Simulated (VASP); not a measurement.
Ta: relaxation of cell and atoms with BLYP+D3(BJ)

System: Ta, a wire with vacuum.

```
Ta
1.0
    22.70911    0.00000    0.00000
     0.00000   22.70911    0.00000
     0.00000    0.00000    2.37728
Ta
4
Direct
  0.31863 0.81863 0.00000
  0.68137 0.18137 0.00000
  0.18137 0.31863 0.00000
  0.81863 0.68137 0.00000
```

- Program: VASP 6.6.1
- Task: relaxation of cell and atoms
- Functional: BLYP
- Dispersion: D3(BJ)
- Potentials or basis: VASP PAW PBE potentials, release 64 (Ta_pv)
- Cutoff: 600 eV
- k mesh: 1 × 1 × 10
- Occupations: methfessel-paxton, width 0.15 eV
- Spin: no spin polarisation
- Dipole correction: no
- Further INCAR settings: ALGO = Normal; EDIFF = 1e-06; IBRION = 2; EDIFFG = -0.03; NSW = 80; ISIF = 3

```yaml
Relaxed_cell: a = 22.712 Å, b = 22.712 Å, c = 2.445 Å, α = 90.00°, β = 90.00°, γ = 90.00°
Space_group_after_relaxing_to_0.1_Å: P4/mbm (No. 127)
Energy_gained_by_relaxing: 36.9 meV/atom
Ionic_steps: 5
Dispersion_energy_per_atom: -0.186 eV
```

Step by step:
```tsv
step	energy change (eV)	largest force (eV/Å)	pressure (GPa)	volume (Å³)
1	0.0000	0.0007	0.46	1225.97
2	0.9579	0.0001	-0.90	1381.07
3	-0.1449	0.0015	-0.06	1266.65
4	-0.1476	0.0008	-0.01	1262.07
5	-0.1476	0.0005	-0.01	1261.21
```

Final structure:
```cif
data_structure
_symmetry_space_group_name_H-M 'P 1'
_symmetry_Int_Tables_number 1
_cell_length_a 22.7125
_cell_length_b 22.7125
_cell_length_c 2.4449
_cell_angle_alpha 90.000
_cell_angle_beta 90.000
_cell_angle_gamma 90.000
_cell_volume 1261.21
loop_
_atom_site_label
_atom_site_type_symbol
_atom_site_fract_x
_atom_site_fract_y
_atom_site_fract_z
_atom_site_occupancy
Ta1 Ta 0.31863 0.81863 0.00000 1
Ta2 Ta 0.68137 0.18137 0.00000 1
Ta3 Ta 0.18137 0.31863 0.00000 1
Ta4 Ta 0.81863 0.68137 0.00000 1
```

Levels at points of the mesh, in eV from the Fermi level:
```csv
k point,band 18,band 19,band 20,band 21,band 22,band 23,band 24,band 25,band 26
"(0.00, 0.00, 0.00)",-1.69,-1.69,-1.69,-0.32,-0.32,-0.32,-0.32,-0.28,-0.28
"(0.00, 0.00, 0.50)",-2.24,-2.24,-2.24,1.82,1.82,1.82,1.82,1.87,1.87
```

Wall time 84 min on 1 thread of Intel(R) Xeon(R) 6975P-C (Granite Rapids), on a shared host, peak memory 1.6 GiB.

Caveat: the highest band isn't always empty, so the run may have too few bands; the relaxation moved the vacuum too, so the length across it says nothing of the material; the PAW data sets were made with another functional, which shifts forces and pressure a little; spin-orbit coupling is left out, which moves the levels of the heavy elements.

A second look at the settings:

There is a warning in the output of the VASP run above:

```
Your highest band is occupied at some k-points! Unless you are
performing a calculation for an insulator or semiconductor, without
unoccupied bands, you have included TOO FEW BANDS!! Please increase
the parameter NBANDS in file INCAR to ensure that the highest band
is unoccupied at all k-points. It is always recommended to include
a few unoccupied bands to accelerate the convergence of
molecular-dynamics runs (even for insulators or semiconductors),
since the presence of unoccupied bands improves wavefunction
prediction and helps to suppress 'band-crossings'.
```

With 26 bands the highest one wasn't always empty. A run without an empty band can't tell whether further states should be occupied, and if they should, its results are off.

So the calculation was run again with this line in the INCAR, all else as before:

```
NBANDS = 37
```

The warning no longer appears.

|  | first run | second run |
| --- | --- | --- |
| energy per atom, σ → 0 (eV) | -6.2325 | -6.2635 |
| relaxed volume per atom (Å³) | 315.30 | 314.01 |
| relaxed length of the first cell vector (Å) | 22.712 | 22.704 |
| relaxed length of the third cell vector (Å) | 2.445 | 2.437 |

With the change the energy per atom falls by 0.0310 eV. As far as this setting goes, the second run's values are the better ones. The other settings and the input cell are as before, and weren't tested.

Both runs used VASP 6.6.1, the later one in a build with local bug fixes that don't change this comparison. The second took 95 min on one core of an Intel Xeon Platinum 8375C, on a shared host.

The run was started with:

```sh
cat potpaw_PBE.64/Ta_pv/POTCAR > POTCAR
mpirun -np 1 vasp_std > vasp.out
```
